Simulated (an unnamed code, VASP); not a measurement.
**Cross-check of Te2Pt between VASP and the unnamed code**

One calculation is typed for both programs; each brings its own data sets. How far apart do they land? The cell is taken from a series of runs on this material, whose earlier steps may have relaxed, scaled, displaced or heated it; both programs get it as it stands.

Program: the unnamed code. Level of theory: plane waves, with VASP 6.6.1 beside it; LDA. Results are calculated unless marked as measured.

**1. Starting point**

The cell holds 3 atoms: 1 Pt and 2 Te. Its edges and angles: a = 4.134 Å, b = 4.134 Å, c = 30.424 Å, α = 90.0°, β = 90.0°, γ = 120.0°. Vacuum lies along c.

Coordinates:

```
Pt Te
1.0
     4.13437    0.00000    0.00000
    -2.06719    3.58047    0.00000
     0.00000    0.00000   30.42400
Pt Te
1 2
Direct
  0.00000 0.00000 0.32869
  0.33333 0.66667 0.37047
  0.66667 0.33333 0.28691
```

**2. VASP: zone-centre phonons, LDA**

Second derivatives magnify differences that forces hide, and they need a tight electronic threshold.

Lines of VASP's logs that name or quote its potential files are left out.

Input file INCAR:

```
SYSTEM = Te2Pt
PREC = Accurate
ENCUT = 500
EDIFF = 1E-08
NELM = 120
ISMEAR = 0
SIGMA = 0.01
LREAL = .FALSE.
ALGO = Normal
GGA = CA
NBANDS = 17
LASPH = .TRUE.
LORBIT = 11
LWAVE = .FALSE.
LCHARG = .FALSE.
ISIF = 2
LDIPOL = .TRUE.
IDIPOL = 3
DIPOL = 0.5 0.5 0.329
LVHAR = .TRUE.
IBRION = 8
GGA_COMPAT = .FALSE.
EFERMI = MIDGAP
NELMDL = -8
KPAR = 2
```

Input file POSCAR:

```
Te2Pt
1.0
    4.1343741478      0.0000000000      0.0000000000
   -2.0671870739      3.5804730408      0.0000000000
    0.0000000000      0.0000000000     30.4240000000
Pt Te
1 2
Direct
    0.0000000000      0.0000000000      0.3286878780
    0.3333333333      0.6666666667      0.3704695278
    0.6666666667      0.3333333333      0.2869062282
```

Input file KPOINTS:

```
Automatic mesh
0
Gamma
9 9 1
0 0 0
```

Potentials, in the order of the species: Pt and Te (LDA family, release 64).

Command:

```console
> mpirun -np 2 vasp_std
```

Numbers of over 12 decimals in the logs are rounded to 6 here.

The log of the run:

```text
[banner, memory and clock lines left out]
running    2 mpi-ranks, on    1 nodes
 distrk:  each k-point on    1 cores,    2 groups
 distr:  one band on    1 cores,    1 groups

 POSCAR found type information on POSCAR PtTe
 POSCAR found :  2 types and       3 ions
 LDA part: xc-table for (Slater(with rela. corr.)+CA(PZ))
 , standard interpolation
 POSCAR, INCAR and KPOINTS ok, starting setup
 FFT: planning ... GRIDC
 FFT: planning ... GRID_SOFT
 FFT: planning ... GRID
 WAVECAR not read
 entering main loop
       N       E                     dE             d eps       ncg     rms          rms(c)
DAV:   1     0.160599829083E+03    0.16060E+03   -0.61825E+03   408   0.848E+02
DAV:   2     0.403181533797E+01   -0.15657E+03   -0.14929E+03   679   0.144E+02
DAV:   3    -0.159704264810E+02   -0.20002E+02   -0.19827E+02   513   0.639E+01
DAV:   4    -0.163518931262E+02   -0.38147E+00   -0.38087E+00   581   0.106E+01
DAV:   5    -0.163568015598E+02   -0.49084E-02   -0.49082E-02   680   0.121E+00
DAV:   6    -0.163568818664E+02   -0.80307E-04   -0.80306E-04   621   0.102E-01
DAV:   7    -0.163568845729E+02   -0.27065E-05   -0.27064E-05   672   0.172E-02
DAV:   8    -0.163568846636E+02   -0.90741E-07   -0.90723E-07   620   0.217E-03    0.117E+01
DAV:   9    -0.159721471842E+02    0.38474E+00   -0.28734E+00   433   0.141E+01    0.744E+00
DAV:  10    -0.158727340939E+02    0.99413E-01   -0.11219E+00   455   0.962E+00    0.303E+00
DAV:  11    -0.157945556011E+02    0.78178E-01   -0.16599E-01   526   0.373E+00    0.704E-01
DAV:  12    -0.157913819242E+02    0.31737E-02   -0.38334E-02   516   0.141E+00    0.273E-01
DAV:  13    -0.157914185825E+02   -0.36658E-04   -0.17372E-03   550   0.293E-01    0.205E-01
DAV:  14    -0.157915110449E+02   -0.92462E-04   -0.71028E-05   531   0.531E-02    0.104E-01
[...]
DAV:  24    -0.157917131330E+02   -0.10007E-05   -0.38934E-08   453   0.119E-03    0.554E-04
DAV:  25    -0.157917136474E+02   -0.51439E-06   -0.11650E-08   442   0.351E-04    0.599E-04
DAV:  26    -0.157917137606E+02   -0.11318E-06   -0.30789E-10   472   0.185E-04    0.243E-04
DAV:  27    -0.157917139806E+02   -0.22004E-06   -0.22041E-09   416   0.229E-04    0.297E-04
DAV:  28    -0.157917140331E+02   -0.52459E-07    0.15186E-10   444   0.601E-05    0.240E-04
DAV:  29    -0.157917140601E+02   -0.27081E-07    0.36002E-10   445   0.490E-05    0.581E-05
DAV:  30    -0.157917140788E+02   -0.18675E-07    0.37997E-10   399   0.321E-05    0.181E-05
DAV:  31    -0.157917140864E+02   -0.76116E-08    0.41949E-10   431   0.196E-05
   1 F= -.15791714E+02 E0= -.15791714E+02  d E =0.000000E+00
 Linear response reoptimize wavefunctions to high precision
DAV:   1    -0.157917140905E+02   -0.40859E-08    0.40760E-10   351   0.110E-05
DAV:   2    -0.157917140906E+02   -0.85493E-10    0.41154E-10   439   0.371E-06
 Linear response DOF=           4
 Linear response progress:
  Degree of freedom:   1/  4
       N       E                     dE             d eps       ncg     rms          rms(c)
RMM:   1    -0.257130181363E+00   -0.25713E+00   -0.25563E-01  1529   0.329E+00
RMM:   2    -0.252275107608E+00    0.48551E-02   -0.65950E-03  1280   0.483E-01    0.177E-01
RMM:   3    -0.252223418045E+00    0.51690E-04   -0.28400E-04  1295   0.109E-01    0.109E-01
RMM:   4    -0.252632525805E+00   -0.40911E-03   -0.46682E-04  1327   0.118E-01    0.177E-02
RMM:   5    -0.252582919182E+00    0.49607E-04   -0.26819E-05  1350   0.323E-02    0.800E-03
RMM:   6    -0.252573496685E+00    0.94225E-05   -0.67821E-06  1390   0.137E-02    0.213E-03
RMM:   7    -0.252566316812E+00    0.71799E-05   -0.60582E-07  1459   0.453E-03    0.156E-03
RMM:   8    -0.252562039832E+00    0.42770E-05   -0.19196E-07  1465   0.890E-04    0.945E-04
RMM:   9    -0.252555780320E+00    0.62595E-05   -0.20505E-07  1442   0.131E-03    0.240E-04
RMM:  10    -0.252556827264E+00   -0.10469E-05   -0.51489E-07  1474   0.442E-04    0.668E-05
RMM:  11    -0.252557460515E+00   -0.63325E-06   -0.32154E-08  1519   0.159E-04    0.127E-05
RMM:  12    -0.252557480495E+00   -0.19979E-07   -0.51340E-09  1541   0.517E-05    0.651E-06
RMM:  13    -0.252557476661E+00    0.38337E-08   -0.20607E-09  1549   0.310E-05    0.647E-06
 first order change of Fermi-energy   0.19317E-02
 force on displaced ion       1 direction 1 :  -9.860   0.000   0.000
 Linear response progress:
  Degree of freedom:   2/  4
       N       E                     dE             d eps       ncg     rms          rms(c)
RMM:   1    -0.308711411856E+00   -0.30871E+00   -0.41046E-01   880   0.343E+00
RMM:   2    -0.281808679069E+00    0.26903E-01   -0.16460E-02   713   0.710E-01    0.353E-01
RMM:   3    -0.275034109517E+00    0.67746E-02   -0.27241E-02   725   0.610E-01    0.224E-01
RMM:   4    -0.273055718427E+00    0.19784E-02   -0.21723E-03   674   0.196E-01    0.806E-02
RMM:   5    -0.273315858730E+00   -0.26014E-03   -0.35265E-04   716   0.835E-02    0.348E-02
RMM:   6    -0.273406586450E+00   -0.90728E-04   -0.11941E-05   722   0.205E-02    0.224E-02
RMM:   7    -0.273573039300E+00   -0.16645E-03   -0.22865E-05   717   0.182E-02    0.525E-03
RMM:   8    -0.273584294976E+00   -0.11256E-04   -0.82678E-07   736   0.396E-03    0.392E-03
RMM:   9    -0.273621177761E+00   -0.36883E-04   -0.28866E-06   711   0.510E-03    0.214E-03
RMM:  10    -0.273657603448E+00   -0.36426E-04   -0.23828E-06   731   0.437E-03    0.115E-03
RMM:  11    -0.273689430251E+00   -0.31827E-04   -0.14856E-06   743   0.266E-03    0.811E-04
RMM:  12    -0.273702021274E+00   -0.12591E-04   -0.61758E-07   747   0.156E-03    0.458E-04
RMM:  13    -0.273703831128E+00   -0.18099E-05   -0.84677E-07   767   0.152E-03    0.326E-04
RMM:  14    -0.273704536610E+00   -0.70548E-06   -0.54159E-07   758   0.349E-04    0.142E-04
RMM:  15    -0.273703743484E+00    0.79313E-06    0.14051E-07   790   0.476E-04    0.106E-04
RMM:  16    -0.273702763482E+00    0.98000E-06    0.38138E-07   781   0.226E-04    0.949E-05
RMM:  17    -0.273701473835E+00    0.12896E-05    0.51998E-08   782   0.182E-04    0.585E-05
RMM:  18    -0.273701067672E+00    0.40616E-06    0.16507E-07   757   0.658E-05    0.374E-05
RMM:  19    -0.273700706593E+00    0.36108E-06    0.25741E-09   756   0.608E-05    0.173E-05
RMM:  20    -0.273700705266E+00    0.13270E-08    0.30317E-08   747   0.338E-05    0.796E-06
 first order change of Fermi-energy   0.61683E-01
 force on displaced ion       1 direction 3 :  -0.000   0.000 -11.705
 Linear response progress:
  Degree of freedom:   3/  4
       N       E                     dE             d eps       ncg     rms          rms(c)
RMM:   1    -0.443227643222E-01   -0.44323E-01    0.37210E-02  3463   0.108E+00
RMM:   2    -0.437250738542E-01    0.59769E-03   -0.19941E-03  2312   0.238E-01    0.900E-02
RMM:   3    -0.436468940905E-01    0.78180E-04   -0.12850E-04  2319   0.640E-02    0.587E-02
RMM:   4    -0.435673221909E-01    0.79572E-04   -0.32161E-05  2360   0.308E-02    0.101E-02
RMM:   5    -0.435566373559E-01    0.10685E-04   -0.18295E-06  2445   0.756E-03    0.488E-03
RMM:   6    -0.435519634342E-01    0.46739E-05   -0.21996E-07  2475   0.242E-03    0.180E-03
RMM:   7    -0.435513380169E-01    0.62542E-06   -0.67270E-08  2499   0.726E-04    0.651E-04
RMM:   8    -0.435511207697E-01    0.21725E-06   -0.68381E-08  2529   0.274E-04    0.117E-04
RMM:   9    -0.435511020605E-01    0.18709E-07   -0.16110E-08  2535   0.980E-05    0.333E-05
RMM:  10    -0.435511022719E-01   -0.21133E-09   -0.38731E-08  2531   0.533E-05    0.784E-06
 first order change of Fermi-energy   0.22604E-03
 force on displaced ion       2 direction 1 :  -6.247  -0.000   0.001
 Linear response progress:
  Degree of freedom:   4/  4
       N       E                     dE             d eps       ncg     rms          rms(c)
RMM:   1    -0.762877693024E-01   -0.76288E-01    0.12122E-02  1110   0.111E+00
RMM:   2    -0.706476826430E-01    0.56401E-02   -0.28739E-03   721   0.298E-01    0.220E-01
RMM:   3    -0.681379025501E-01    0.25098E-02   -0.10081E-02   751   0.352E-01    0.168E-01
RMM:   4    -0.672336062557E-01    0.90430E-03   -0.80104E-04   686   0.119E-01    0.886E-02
RMM:   5    -0.671845740885E-01    0.49032E-04   -0.24649E-04   723   0.608E-02    0.205E-02
RMM:   6    -0.672408116878E-01   -0.56238E-04   -0.66513E-06   726   0.137E-02    0.156E-02
RMM:   7    -0.673279649137E-01   -0.87153E-04   -0.51003E-06   730   0.875E-03    0.266E-03
RMM:   8    -0.673390889875E-01   -0.11124E-04   -0.63018E-07   731   0.273E-03    0.195E-03
RMM:   9    -0.673878006736E-01   -0.48712E-04   -0.22183E-06   713   0.415E-03    0.103E-03
RMM:  10    -0.674125731589E-01   -0.24772E-04   -0.76917E-07   743   0.201E-03    0.860E-04
RMM:  11    -0.674186177567E-01   -0.60446E-05   -0.30913E-07   743   0.682E-04    0.597E-04
RMM:  12    -0.674403550770E-01   -0.21737E-04   -0.13047E-06   760   0.172E-03    0.276E-04
RMM:  13    -0.674401172963E-01    0.23778E-06   -0.67961E-07   755   0.343E-04    0.197E-04
RMM:  14    -0.674436391547E-01   -0.35219E-05   -0.62990E-07   784   0.902E-04    0.107E-04
RMM:  15    -0.674436614304E-01   -0.22276E-07   -0.49918E-08   767   0.175E-04    0.893E-05
RMM:  16    -0.674428333097E-01    0.82812E-06    0.15564E-08   795   0.255E-04    0.537E-05
RMM:  17    -0.674423666421E-01    0.46667E-06    0.17848E-07   795   0.136E-04    0.459E-05
RMM:  18    -0.674415082135E-01    0.85843E-06    0.11715E-07   806   0.130E-04    0.292E-05
RMM:  19    -0.674412820728E-01    0.22614E-06    0.12033E-07   764   0.482E-05    0.180E-05
RMM:  20    -0.674409917502E-01    0.29032E-06   -0.76825E-09   783   0.568E-05    0.751E-06
RMM:  21    -0.674409924030E-01   -0.65280E-09    0.31531E-09   724   0.290E-05    0.541E-06
 first order change of Fermi-energy  -0.49883E+00
 force on displaced ion       2 direction 3 :  -0.000   0.000  -8.378
 Linear response finished
```

Hardware: 2 MPI ranks of Intel Xeon Platinum 8488C (Sapphire Rapids), shared host.

From OUTCAR (step 2):

```text
ion  position               nearest neighbor table
   1  0.000  0.000  0.329-   3 2.70   2 2.70   3 2.70   2 2.70   3 2.70   2 2.70
   2  0.333  0.667  0.370-   1 2.70   1 2.70   1 2.70   3 3.49   3 3.49   3 3.49
   3  0.667  0.333  0.287-   1 2.70   1 2.70   1 2.70   2 3.49   2 3.49   2 3.49

  LATTYP: Found a hexagonal cell.
 ALAT       =     4.1343741478
 C/A-ratio  =     7.3587921442

 Subroutine GETGRP returns: Found 12 space group operations
 (whereof  6 operations were pure point group operations)

The static configuration has the point symmetry C_3v.
 The point group associated with its full space group is D_3d.

 Found     12 irreducible k-points:

   k-points           NKPTS =     12   k-points in BZ     NKDIM =     12   number of bands    NBANDS=     17

   dimension x,y,z NGX =    30 NGY =   30 NGZ =  224
   dimension x,y,z NGXF=    60 NGYF=   60 NGZF=  448

   ENCUT  =  500.0 eV  36.75 Ry    6.06 a.u.   7.54  7.54 55.47*2*pi/ulx,y,z

   NELECT =      22.0000    total number of electrons

 k-points in reciprocal lattice and weights: Automatic mesh
   0.00000000  0.00000000  0.00000000       0.012
   0.11111111  0.00000000  0.00000000       0.074
   0.22222222  0.00000000  0.00000000       0.074
   0.33333333 -0.00000000  0.00000000       0.074
   0.44444444  0.00000000  0.00000000       0.074
   0.11111111  0.11111111  0.00000000       0.074
   0.22222222  0.11111111  0.00000000       0.148
   0.33333333  0.11111111  0.00000000       0.148
   0.44444444  0.11111111  0.00000000       0.074
   0.22222222  0.22222222  0.00000000       0.074
   0.33333333  0.22222222  0.00000000       0.148
   0.33333333  0.33333333  0.00000000       0.025

 dipolmoment           0.000000      0.000000      0.000000 electrons x Angstroem

 average (electrostatic) potential at core
       1 -77.3844       2 -98.2545       3 -98.2545

  Total       -3.4985418     -3.4985418      0.0549237      0.0000000     -0.0000000      0.0000000
  in kB      -12.4460387    -12.4460387      0.1953908      0.0000000     -0.0000000      0.0000000
  external PRESSURE =      -8.2322289 kB  Pullay stress =       0.0000000 kB

  energy-cutoff  :      500.00
  volume of cell :      450.37
      direct lattice vectors                 reciprocal lattice vectors
     4.134374148  0.000000000  0.000000000     0.241874577  0.139646352  0.000000000
    -2.067187074  3.580473041  0.000000000     0.000000000  0.279292705  0.000000000
     0.000000000  0.000000000 30.424000000     0.000000000  0.000000000  0.032868788

 POSITION                                       TOTAL-FORCE (eV/Angst)
 -----------------------------------------------------------------------------------
      0.00000      0.00000     10.00000         0.000000      0.000000      0.000000
     -0.00000      2.38698     11.27116        -0.000000      0.000000      0.027402
      2.06719      1.19349      8.72884         0.000000     -0.000000     -0.027402
 -----------------------------------------------------------------------------------
    total drift:                                0.000000      0.000000      0.000014

 Eigenvectors and eigenvalues of the dynamical matrix
 ----------------------------------------------------

   1 f  =    5.158258 THz    32.410290 2PiTHz  172.060959 cm-1    21.332831 meV
             X         Y         Z           dx          dy          dz
      0.000000  0.000000 10.000000    -0.000000   -0.000000   -0.742455
     -0.000000  2.386982 11.271165     0.000000    0.000000    0.473688
      2.067187  1.193491  8.728835     0.000000    0.000000    0.473688

   2 f  =    4.667307 THz    29.325558 2PiTHz  155.684619 cm-1    19.302424 meV
             X         Y         Z           dx          dy          dz
      0.000000  0.000000 10.000000    -0.000002   -0.753045    0.000000
     -0.000000  2.386982 11.271165     0.000001    0.465254    0.000000
      2.067187  1.193491  8.728835     0.000001    0.465254   -0.000000

   3 f  =    4.667307 THz    29.325558 2PiTHz  155.684619 cm-1    19.302424 meV
             X         Y         Z           dx          dy          dz
      0.000000  0.000000 10.000000     0.753045   -0.000002   -0.000000
     -0.000000  2.386982 11.271165    -0.465254    0.000001   -0.000000
      2.067187  1.193491  8.728835    -0.465254    0.000001    0.000000

   4 f  =    4.489683 THz    28.209510 2PiTHz  149.759702 cm-1    18.567828 meV
             X         Y         Z           dx          dy          dz
      0.000000  0.000000 10.000000     0.000000    0.000000   -0.000000
     -0.000000  2.386982 11.271165    -0.000000   -0.000000    0.707107
      2.067187  1.193491  8.728835    -0.000000   -0.000000   -0.707107

   5 f  =    3.807794 THz    23.925075 2PiTHz  127.014333 cm-1    15.747763 meV
             X         Y         Z           dx          dy          dz
      0.000000  0.000000 10.000000    -0.000000   -0.000000   -0.000000
     -0.000000  2.386982 11.271165     0.000000    0.707107    0.000000
      2.067187  1.193491  8.728835    -0.000000   -0.707107    0.000000

   6 f  =    3.807794 THz    23.925075 2PiTHz  127.014333 cm-1    15.747763 meV
             X         Y         Z           dx          dy          dz
      0.000000  0.000000 10.000000     0.000000    0.000000   -0.000000
     -0.000000  2.386982 11.271165     0.707107   -0.000000    0.000000
      2.067187  1.193491  8.728835    -0.707107    0.000000   -0.000000

   7 f/i=    0.001499 THz     0.009421 2PiTHz    0.050015 cm-1     0.006201 meV
             X         Y         Z           dx          dy          dz
      0.000000  0.000000 10.000000    -0.657964   -0.002600   -0.000000
     -0.000000  2.386982 11.271165    -0.532479   -0.002104   -0.000000
      2.067187  1.193491  8.728835    -0.532479   -0.002104   -0.000000

   8 f/i=    0.001499 THz     0.009421 2PiTHz    0.050015 cm-1     0.006201 meV
             X         Y         Z           dx          dy          dz
      0.000000  0.000000 10.000000    -0.002600    0.657964   -0.000000
     -0.000000  2.386982 11.271165    -0.002104    0.532479   -0.000000
      2.067187  1.193491  8.728835    -0.002104    0.532479   -0.000000

   9 f/i=    0.080625 THz     0.506582 2PiTHz    2.689363 cm-1     0.333438 meV
             X         Y         Z           dx          dy          dz
      0.000000  0.000000 10.000000     0.000000   -0.000000   -0.669896
     -0.000000  2.386982 11.271165     0.000000   -0.000000   -0.524995
      2.067187  1.193491  8.728835     0.000000   -0.000000   -0.524995

 ELASTIC MODULI CONTR FROM IONIC RELAXATION (kBar)
 Direction    XX          YY          ZZ          XY          YZ          ZX
 --------------------------------------------------------------------------------
 XX        -100.2175    -74.7668   -103.5186      0.0000     34.0068     -0.0000
 YY         -74.7668   -100.2175   -103.5186     -0.0000    -34.0068      0.0000
 ZZ        -103.5186   -103.5186   -122.4807      0.0000      0.0000     -0.0000
 XY           0.0000     -0.0000      0.0000    -12.7254     -0.0000     30.5294
 YZ          34.0068    -34.0068      0.0000     -0.0000    -90.8782      0.0000
 ZX          -0.0000      0.0000     -0.0000     30.5294      0.0000    -73.2430
 --------------------------------------------------------------------------------

 vacuum level on the upper side and lower side of the slab         2.147         2.147
```

The gap is read on the k-mesh alone, so it is an upper bound where the band edges lie off the mesh. Energies printed during the response cycles are not total energies of the cell.

**A check: the dipole correction in a response run**

The input of VASP's phonon run in step 2 combines linear response (IBRION = 8) with the dipole correction (LDIPOL). VASP doesn't warn of that, but in this version the combination can spoil the modes that move atoms along the normal.

The rerun leaves the dipole correction out. Changes to INCAR:

```diff
-LDIPOL = .TRUE.
-IDIPOL = 3
-DIPOL = 0.5 0.5 0.329
-LVHAR = .TRUE.
-KPAR = 2
+KPAR = 4
```

KPAR shares the k points among the ranks. Before and after:

| run | LDIPOL |
| --- | --- |
| first run | on |
| rerun | off |
| finite displacements | on |

The modes in cm⁻¹, with imaginary ones negative and each column sorted, so that a row need not be the same vibration throughout:

| no. | first run | rerun | finite displacements |
| --- | --- | --- | --- |
| 1 | -2.7 | -0.1 | -0.1 |
| 2 | -0.1 | -0.1 | -0.1 |
| 3 | -0.1 | -0.1 | 0.0 |
| 4 | 127.0 | 127.0 | 126.9 |
| 5 | 127.0 | 127.0 | 126.9 |
| 6 | 149.8 | 149.7 | 149.7 |
| 7 | 155.7 | 155.7 | 155.7 |
| 8 | 155.7 | 155.7 | 155.7 |
| 9 | 172.1 | 172.1 | 172.2 |

Finite displacements (IBRION = 6) are an independent check, and do work with the dipole correction. Row by row, the rerun and that check differ by at most 0.1 cm⁻¹. The first run was on 2 MPI ranks of Intel Xeon Platinum 8488C (Sapphire Rapids), shared host. The new runs used another build of VASP 6.6.1, on 4 MPI ranks of AMD EPYC (Zen 4) in a virtual machine, shared host.

Row by row, the first run and the rerun differ by at most 2.7 cm⁻¹. The other numbers above are still those of the first settings.

(Continued in part 2 of 2.)

[Lines on the potential files, build, host, timing and source positions are cut from VASP's logs without a mark.]

[Logs are printed without paths, hosts, clocks, repeated set-up lines and the standing remarks that a program may print on its own settings, such as how far it seeks lower states.]

[Hosts, paths, dates, database ids (printed as entryN), source tags and the programs' standing remarks are cut or masked in the printed files.]

[VASP runs that did not converge can be left out without a line of their own.]
